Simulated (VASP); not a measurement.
# Co (C2/m) in VASP: a series of runs

Runs on Co. Level: PBE. Tasks: relaxation of cell and atoms, single point.

All numbers are computed with VASP 6.6.1; they aren't measurements. Logs are shortened: lines on timing, memory, paths and dates and some standing lists are left out, and cuts for length are marked.

## Step 1: The cell of the first run

It takes space group C2/m (No. 12, monoclinic). Conventional cell: a = 5.073 Å, b = 3.025 Å, c = 6.718 Å, α = 90.00°, β = 102.17°, γ = 90.00°. Within 1.8 Å of Co (site symmetry m) lie 1 Co at 1.33 Å. Within 1.8 Å of Co (site symmetry m) lie 1 Co at 1.33 Å.

## Step 2: Relaxation of cell and atoms, PBE

File INCAR:

```
PREC     = Accurate       # precision mode
ENCUT    = 600            # plane-wave cutoff, eV
EDIFF    = 1E-7           # SCF threshold, eV
ISMEAR   = 0              # smearing method
SIGMA    = 0.1            # smearing width, eV
LREAL    = F              # projectors in reciprocal space
LASPH    = T              # aspherical terms in the spheres
NELM     = 100            # most SCF steps
ALGO     = Normal         # electronic algorithm
ISIF     = 3              # what is computed and relaxed
LWAVE    = F              # write WAVECAR
LCHARG   = F              # write CHGCAR
GGA      = PE             # functional
IBRION   = 2              # ionic algorithm
NSW      = 90             # ionic steps
EDIFFG   = -0.04          # ionic threshold
```

File KPOINTS:

```
Automatic mesh
0
Gamma
  6 6 4
```

File POSCAR:

```
Co
1.0
    2.5363514373     -1.5125877662      0.0000000000
    2.5363514373      1.5125877662      0.0000000000
   -1.4166767895      0.0000000000      6.5668628947
Co
4
Direct
    0.0504000000      0.0504000000      0.0996000000
    0.9496000000      0.9496000000      0.9004000000
    0.5050000000      0.5050000000      0.6000000000
    0.4950000000      0.4950000000      0.4000000000
```

Potentials or basis: VASP PAW PBE potentials, release 64 (Co).

On the command line:

```bash
$ cat potpaw_PBE.64/Co/POTCAR > POTCAR
$ mpirun -np 1 vasp_std > vasp.out
```

OUTCAR:

```text
PREC = Accurate
   ENCUT = 600
   EDIFF = 1E-7
   ISMEAR = 0
   LREAL = F
   LASPH = T
   NELM = 100
   ISIF = 3
   GGA = PE
   IBRION = 2
   NSW = 90
   EDIFFG = -0.04

 ion  position               nearest neighbor table
   1  0.050  0.050  0.100-   2 1.33   4 2.58   4 2.58   4 2.69   2 3.05   2 3.05
   2  0.950  0.950  0.900-   1 1.33   3 2.58   3 2.58   3 2.69   1 3.05   1 3.05
   3  0.505  0.505  0.600-   4 1.33   2 2.58   2 2.58   2 2.69   4 3.05   4 3.05
   4  0.495  0.495  0.400-   3 1.33   1 2.58   1 2.58   1 2.69   3 3.05   3 3.05

 -----------------------------------------------------------------------------
|                                                                             |
|           W    W    AA    RRRRR   N    N  II  N    N   GGGG   !!!           |
|           W    W   A  A   R    R  NN   N  II  NN   N  G    G  !!!           |
|           W    W  A    A  R    R  N N  N  II  N N  N  G       !!!           |
|           W WW W  AAAAAA  RRRRR   N  N N  II  N  N N  G  GGG   !            |
|           WW  WW  A    A  R   R   N   NN  II  N   NN  G    G                |
|           W    W  A    A  R    R  N    N  II  N    N   GGGG   !!!           |
|                                                                             |
|     The distance between some ions is very small. Please check the          |
|     nearest-neighbor list in the OUTCAR file.                               |
|     I HOPE YOU KNOW WHAT YOU ARE DOING!                                     |
|                                                                             |
 -----------------------------------------------------------------------------

  LATTYP: Found a base centered monoclinic cell.
 ALAT       =     5.0727028746
 B/A-ratio  =     0.5963636363
 C/A-ratio  =     1.3243306311
 COS(beta)  =    -0.2108797750

  Lattice vectors:

 A1 = (   2.5363514373,  -1.5125877662,   0.0000000000)
 A2 = (   2.5363514373,   1.5125877662,   0.0000000000)
 A3 = (  -1.4166767895,   0.0000000000,   6.5668628947)

Analysis of symmetry for initial positions (statically):
=====================================================================
 Subroutine PRICEL returns:
 Original cell was already a primitive cell.

 Routine SETGRP: Setting up the symmetry group for a
 base centered monoclinic supercell.

 Subroutine GETGRP returns: Found  4 space group operations
 (whereof  4 operations were pure point group operations)
 out of a pool of  4 trial point group operations.

The static configuration has the point symmetry C_2h.

Analysis of symmetry for dynamics (positions and initial velocities):
=====================================================================
 Subroutine PRICEL returns:
 Original cell was already a primitive cell.

 Routine SETGRP: Setting up the symmetry group for a
 base centered monoclinic supercell.

 Subroutine GETGRP returns: Found  4 space group operations
 (whereof  4 operations were pure point group operations)
 out of a pool of  4 trial point group operations.

The dynamic configuration has the point symmetry C_2h.

 Subroutine INISYM returns: Found  4 space group operations
 (whereof  4 operations are pure point group operations),
 and found     1 'primitive' translations

----------------------------------------------------------------------------------------

                                     Primitive cell

  volume of cell :      50.3869

  direct lattice vectors                    reciprocal lattice vectors
     2.536351437 -1.512587766  0.000000000     0.197133565 -0.330559331  0.042527848
     2.536351437  1.512587766  0.000000000     0.197133565  0.330559331  0.042527848
    -1.416676790  0.000000000  6.566862895     0.000000000  0.000000000  0.152279713

  length of vectors
     2.953133990  2.953133990  6.717935799     0.387220520  0.387220520  0.152279713

  position of ions in fractional coordinates (direct lattice)
     0.050400000  0.050400000  0.099600000
     0.949600000  0.949600000  0.900400000
     0.505000000  0.505000000  0.600000000
     0.495000000  0.495000000  0.400000000

  ion indices of the primitive-cell ions
   primitive index   ion index
                 1           1
                 2           2
                 3           3
                 4           4

----------------------------------------------------------------------------------------

 KPOINTS: Automatic mesh

Automatic generation of k-mesh.
 Grid dimensions read from file:
 generate k-points for:    6    6    4

 Generating k-lattice:

  Cartesian coordinates                     Fractional coordinates (reciprocal lattice)
     0.032855594 -0.055093222  0.007087975     0.166666667  0.000000000  0.000000000
     0.032855594  0.055093222  0.007087975     0.000000000  0.166666667  0.000000000
     0.000000000  0.000000000  0.038069928     0.000000000  0.000000000  0.250000000

  Length of vectors
     0.064536753  0.064536753  0.038069928

  Shift w.r.t. Gamma in fractional coordinates (k-lattice)
     0.000000000  0.000000000  0.000000000

 Subroutine IBZKPT returns following result:
 ===========================================

 Found     47 irreducible k-points:

 Following reciprocal coordinates:
            Coordinates               Weight
  0.000000  0.000000  0.000000      1.000000
  0.166667  0.000000  0.000000      4.000000
  0.333333  0.000000 -0.000000      4.000000
  0.500000  0.000000  0.000000      2.000000
  0.166667  0.166667  0.000000      2.000000
  0.333333  0.166667  0.000000      4.000000
[... 16 lines left out ...]
 -0.333333  0.166667  0.250000      4.000000
 -0.166667  0.166667  0.250000      4.000000
 [... further k-points ...]
   k-points           NKPTS =     47   k-points in BZ     NKDIM =     47   number of bands    NBANDS=     22
   number of dos      NEDOS =    301   number of ions     NIONS =      4
   total plane-waves  NPLWV =  31104
   dimension x,y,z NGX =    24 NGY =   24 NGZ =   54
   dimension x,y,z NGXF=    48 NGYF=   48 NGZF=  108
   ions per type =               4
   NGX,Y,Z   is equivalent  to a cutoff of  13.51, 13.51, 13.36 a.u.
   NGXF,Y,Z  is equivalent  to a cutoff of  27.02, 27.02, 26.73 a.u.
 SYSTEM =  unknown system
   PREC   = accura    normal or accurate (medium, high low for compatibility)
   ISTART =      0    job   : 0-new  1-cont  2-samecut
   ICHARG =      2    charge: 1-file 2-atom 10-const
   ISPIN  =      1    spin polarized calculation?
   LNONCOLLINEAR =      F non collinear calculations
   LSORBIT =      F    spin-orbit coupling
   LASPH  =      T    aspherical Exc in radial PAW
   ENCUT  =  600.0 eV  44.10 Ry    6.64 a.u.   5.90  5.90 13.42*2*pi/ulx,y,z
   NELM   =    100;   NELMIN=  2; NELMDL= -5     # of ELM steps
   EDIFF  = 0.1E-06   stopping-criterion for ELM
   LREAL  =      F    real-space projection
   EDIFFG = -.4E-01   stopping-criterion for IOM
   NSW    =     90    number of steps for IOM
   IBRION =      2    ionic relax: 0-MD 1-quasi-New 2-CG
   NFREE  =      1    steps in history (QN), initial steepest desc. (CG)
   ISIF   =      3    stress and relaxation
   ISYM   =      2    0-nonsym 1-usesym 2-fastsym
   POTIM  = 0.5000    time-step for ionic-motion
   TEBEG  =    0.0;   TEEND  =   0.0 temperature during run
   PSTRESS=    0.0 pullay stress
   NELECT =      36.0000    total number of electrons
   NUPDOWN=      -1.0000    fix difference up-down
   EMIN   =  10.00;   EMAX   =-10.00  energy-range for DOS
   EFERMI =   0.00;   METHOD = LEGACY
   ISMEAR =     0;   SIGMA  =   0.10  broadening in eV -4-tet -1-fermi 0-gaus
   EFERMI_NEDOS =   21; number of points for ismear=-14 and -15
   IALGO  =     38    algorithm
   IMIX   =      4    mixing-type and parameters
     AMIX     =   0.40;   BMIX     =  1.00
     AMIX_MAG =   1.60;   BMIX_MAG =  1.00
  volume/ion in A,a.u.               =      12.60        85.01
  Fermi-wavevector in a.u.,A,eV,Ry     =   1.463535  2.765679 29.142777  2.141934
  Thomas-Fermi vector in A             =   2.579618
   LORBIT       =      0    0 simple, 1 ext, 2 COOP (PROOUT), +10 PAW based schemes
   GGA     = PE    functional components
   LHFCALC =     F    Hartree Fock is set to
   AEXX    =    0.0000 exact exchange contribution
   IVDW    =     0    specifies the selected vdW correction
   LEPSILON=     F    determine dielectric tensor
   LRPA    =     F    only Hartree local field effects (RPA)
 conjugate gradient relaxation of ions
 non-spin polarized calculation
 Gauss-broadening in eV      SIGMA  =   0.10
  energy-cutoff  :      600.00
  volume of cell :       50.39
 maximum number of plane-waves:      1700
   NGX = 11   NGY = 11   NGZ = 27

--------------------------------------- Ionic step        1  -------------------------------------------

 number of electron      36.0000000 magnetization

 Free energy of the ion-electron system (eV)
  ---------------------------------------------------
  ext. energy  EPLUGINS =         0.00000000
  ---------------------------------------------------
  free energy    TOTEN  =        -8.00568736 eV

  energy without entropy =       -7.95279179  energy(sigma->0) =       -7.97923958

------------------------ aborting loop because EDIFF is reached ----------------------------------------

  FORCE on cell =-STRESS in cart. coord.  units (eV):
  Direction    XX          YY          ZZ          XY          YZ          ZX
  --------------------------------------------------------------------------------------
  -------------------------------------------------------------------------------------
  Total       -5.1546367     -6.8548103     53.0840266      0.0000000      0.0000000     -0.5582030
  in kB     -163.9044283   -217.9656540   1687.9379704      0.0000000      0.0000000    -17.7494466
  external PRESSURE =     435.3559627 kB  Pullay stress =       0.0000000 kB
[... 1923 lines left out ...]
     21      10.1744      0.00367
     22      10.3379      0.00000

 [... further k-points ...]

[... ionic steps 4 to 45 ...]

--------------------------------------- Ionic step       46  -------------------------------------------

 number of electron      35.9999975 magnetization

------------------------ aborting loop because EDIFF is reached ----------------------------------------

  FORCE on cell =-STRESS in cart. coord.  units (eV):
  Direction    XX          YY          ZZ          XY          YZ          ZX
  --------------------------------------------------------------------------------------
  -------------------------------------------------------------------------------------
  Total        0.0163605     -0.0021267     -0.0268937      0.0000000      0.0000000      0.0131315
  in kB        0.6370954     -0.0828148     -1.0472710      0.0000000      0.0000000      0.5113559
  external PRESSURE =      -0.1643301 kB  Pullay stress =       0.0000000 kB
[... 61 lines left out ...]
  energy  without entropy=      -27.2515410067  energy(sigma->0) =      -27.27290395

--------------------------------------- Ionic step       48  -------------------------------------------

 number of electron      35.9999975 magnetization

 Free energy of the ion-electron system (eV)
  ---------------------------------------------------
  ext. energy  EPLUGINS =         0.00000000
  ---------------------------------------------------
  free energy    TOTEN  =       -27.29455922 eV

  energy without entropy =      -27.25194993  energy(sigma->0) =      -27.27325458

 E-fermi :  10.8259     XC(G=0): -13.7423

 val. band max:       10.8139270900   @ k =   0.3333   0.0000   0.2500
 cond. band min:      10.8378540822   @ k =   0.3333   0.3333   0.5000
 fundamental gap:      0.0239269922
 Fermi energy:        10.8259067908

 k-point     1 :       0.0000    0.0000    0.0000
  band No.  band energies     occupation
      1       1.7973      2.00000
      2       4.1466      2.00000
      3       4.1486      2.00000
      4       6.0395      2.00000
      5       8.5136      2.00000
      6       8.5175      2.00000
[... 622 lines left out ...]
  FREE ENERGIE OF THE ION-ELECTRON SYSTEM (eV)
  ---------------------------------------------------
  free  energy   TOTEN  =       -27.2945592234 eV

  energy  without entropy=      -27.2519499290  energy(sigma->0) =      -27.27325458

 reached required accuracy - stopping structural energy minimisation
```

Run time: 39 min. Hardware: 1 thread of Intel Xeon Platinum 8488C (Sapphire Rapids), shared host; peak memory 0.22 GiB.

What came out:

- Free energy: -27.2946 eV
- Relaxed volume: 10.29 Å³/atom
- Relaxed cell: a = 2.447 Å, b = 2.447 Å, c = 8.059 Å, α = 98.74°, β = 98.74°, γ = 60.01°
- Space group after relaxing (to 0.05 Å): Fm-3m (No. 225)
- Energy gained by relaxing: 4822.2 meV/atom
- Ionic steps: 48
- Pressure after relaxing: 0.0 GPa
- Largest force after relaxing: 0.039 eV/Å

Forces on the atoms (eV/Å):
```
Co   0.002  0.000 -0.010
Co  -0.002  0.000  0.010
Co  -0.033  0.000  0.020
Co   0.033  0.000 -0.020
```

Step by step:
```csv
step,energy change (eV),largest force (eV/Å),pressure (GPa),volume (Å³)
1,0.0000,22.6285,43.54,50.39
3,-5.5326,12.0601,58.70,74.94
5,-13.1812,0.3389,-29.65,79.02
7,-13.2664,1.6637,-19.87,78.24
9,-15.0960,4.8577,17.69,56.84
11,-16.8797,1.0175,8.88,48.42
13,-16.9539,0.6096,12.00,45.73
15,-18.1165,0.2569,-19.56,48.00
17,-18.7077,0.6158,-8.02,43.73
19,-18.7893,0.4063,-2.13,42.48
21,-18.8053,0.4733,1.85,41.78
23,-18.8383,0.2799,-1.31,42.26
25,-18.8628,0.3743,2.50,41.57
27,-18.8960,0.4585,0.95,41.78
29,-18.9662,0.8067,-5.00,42.68
31,-18.9816,0.7779,-3.82,42.45
33,-19.0555,0.9298,-2.07,41.97
35,-19.1946,0.6691,1.32,41.11
37,-19.2201,0.4737,4.01,40.62
39,-19.2548,0.3417,-2.51,41.61
41,-19.2729,0.2398,0.88,41.03
43,-19.2863,0.0940,-0.70,41.26
45,-19.2878,0.0624,0.57,41.04
47,-19.2886,0.0527,-0.15,41.17
48,-19.2889,0.0388,-0.03,41.15
```

Final structure:
```
Co
1.0
     2.11815   -1.22375   -0.05893
     2.11815    1.22375   -0.05893
    -1.19264    0.00000    7.97004
Co
4
Direct
  0.12452 0.12452 0.37510
  0.87548 0.87548 0.62490
  0.62697 0.62697 0.87482
  0.37303 0.37303 0.12518
```

Caveat: the k points lie up to 0.50 Å⁻¹ apart in the final cell; the volume moved by over 15 % at a fixed basis, so the end points are rough; the bands computed are all filled at some k points, so no gap is given; the run has no spin polarisation. Spin polarisation is off, so any magnetic state and its effect on volume and gap are missing.

## Step 3: Single point, PBE, collinear spin, ferromagnetic start

File INCAR:

```
SYSTEM = Co
PREC     = Accurate       ! precision mode
ENCUT    = 520            ! plane-wave cutoff, eV
EDIFF    = 1E-6           ! SCF threshold, eV
ISMEAR   = 0              ! smearing method
SIGMA    = 0.1            ! smearing width, eV
LREAL    = .False.        ! projectors in reciprocal space
LASPH    = .True.         ! aspherical terms in the spheres
NELM     = 150            ! most SCF steps
ALGO     = Normal         ! electronic algorithm
ISIF     = 2              ! what is computed and relaxed
LWAVE    = .False.        ! write WAVECAR
LCHARG   = .False.        ! write CHGCAR
ISPIN    = 2              ! spin polarisation
MAGMOM   = 3 3 3 3        ! initial moments
LORBIT   = 11             ! projections on sites
LMAXMIX  = 4              ! l up to which the mixer works
GGA      = PE             ! functional
NBANDS   = 30             ! bands
```

File KPOINTS:

```
Automatic mesh
0
Gamma
  8 8 4
  0 0 0
```

POSCAR is that of step 2.

Potentials or basis: VASP PAW PBE potentials, release 64 (Co).

On the command line:

```bash
$ cat potpaw_PBE.64/Co/POTCAR > POTCAR
$ mpirun -np 1 vasp_std > vasp.out
```

Run time: 4.6 min. Hardware: 1 thread of Intel Xeon Platinum 8488C (Sapphire Rapids), shared host; peak memory 0.29 GiB.

Results (log left out):

* Free energy: -8.0435 eV
* Pressure: 44.1 GPa
* Largest force: 22.494 eV/Å
* Net moment: 2.55 μB per cell
* Site moments: Co +0.62 μB
* Valence electrons inside the program's atomic spheres: Co 8.78, 8.77

Forces in eV/Å, atoms in the order of the input:
```
Co    3.821   0.000  22.167
Co   -3.821   0.000 -22.167
Co   -3.938   0.000  22.131
Co    3.938   0.000 -22.131
```

Stress tensor (GPa, compression positive):
```
-16.31   0.00  -1.25
  0.00 -21.50   0.00
 -1.25   0.00 170.03
```

Levels at points of the mesh, in eV from the Fermi level:
Spin up:
```tsv
k point	band 15	band 16	band 17	band 18	band 19	band 20	band 21	band 22	band 23	band 24
(0.00, 0.00, 0.00)	-1.21	-1.12	-0.99	-0.91	-0.86	-0.15	0.33	0.74	1.01	6.72
(0.50, 0.00, 0.00)	-1.20	-1.17	-0.57	-0.53	-0.32	0.00	0.25	0.31	3.49	3.52
(0.50, 0.50, 0.00)	-1.10	-0.68	-0.53	-0.52	-0.48	-0.30	0.57	1.13	2.45	4.26
(0.00, 0.00, 0.50)	-1.21	-1.17	-1.11	-1.08	0.44	0.48	0.49	0.52	2.40	2.45
(0.50, 0.00, 0.50)	-1.10	-0.84	-0.62	-0.49	-0.45	-0.37	0.19	1.02	2.56	3.72
(0.50, 0.50, 0.50)	-1.03	-1.03	-0.61	-0.49	-0.25	0.17	0.23	0.61	3.22	3.39
```
Spin down:
```
           k point  band 13  band 14  band 15  band 16  band 17  band 18  band 19  band 20
(0.00, 0.00, 0.00)    -2.22    -1.68    -0.54    -0.45    -0.28    -0.13    -0.12     0.54
(0.50, 0.00, 0.00)    -1.28    -1.11    -0.79    -0.76     0.26     0.26     0.35     0.61
(0.50, 0.50, 0.00)    -1.65    -1.47    -0.52    -0.02     0.04     0.24     0.29     0.33
(0.00, 0.00, 0.50)    -1.71    -1.64    -0.43    -0.42    -0.36    -0.34     1.07     1.14
(0.50, 0.00, 0.50)    -1.54    -1.48    -0.56    -0.28     0.14     0.16     0.24     0.36
(0.50, 0.50, 0.50)    -1.17    -1.11    -0.65    -0.55     0.22     0.30     0.31     0.83
```

Caveat: forces of over 1 eV/Å act on the atoms, so gaps and moduli don't describe the material at rest.

A second look at the settings:

The output of one of the VASP runs behind these results (Co, PBE, 6×6×4 mesh) holds a warning:

```
Your highest band is occupied at some k-points! Unless you are
performing a calculation for an insulator or semiconductor, without
unoccupied bands, you have included TOO FEW BANDS!! Please increase
the parameter NBANDS in file INCAR to ensure that the highest band
is unoccupied at all k-points. It is always recommended to include
a few unoccupied bands to accelerate the convergence of
molecular-dynamics runs (even for insulators or semiconductors),
since the presence of unoccupied bands improves wavefunction
prediction and helps to suppress 'band-crossings'.
```

With 22 bands the highest one wasn't always empty. A run without an empty band can't tell whether further states should be occupied, and if they should, its results are off.

The run was repeated with this line in the INCAR, and nothing else changed:

```
NBANDS = 31
```

The warning no longer appears.

|  | first run | second run |
| --- | --- | --- |
| energy per atom, σ → 0 (eV) | -6.8183 | -6.8183 |
| relaxed volume per atom (Å³) | 10.29 | 10.29 |
| relaxed length of the first cell vector (Å) | 2.447 | 2.448 |
| relaxed length of the third cell vector (Å) | 8.059 | 8.052 |

Here the values hardly move, which could only be known by checking.

Both runs used VASP 6.6.1, the later one in a build with local bug fixes. The second took 30 min on one core of an Intel Xeon 6975P-C, on a shared host.
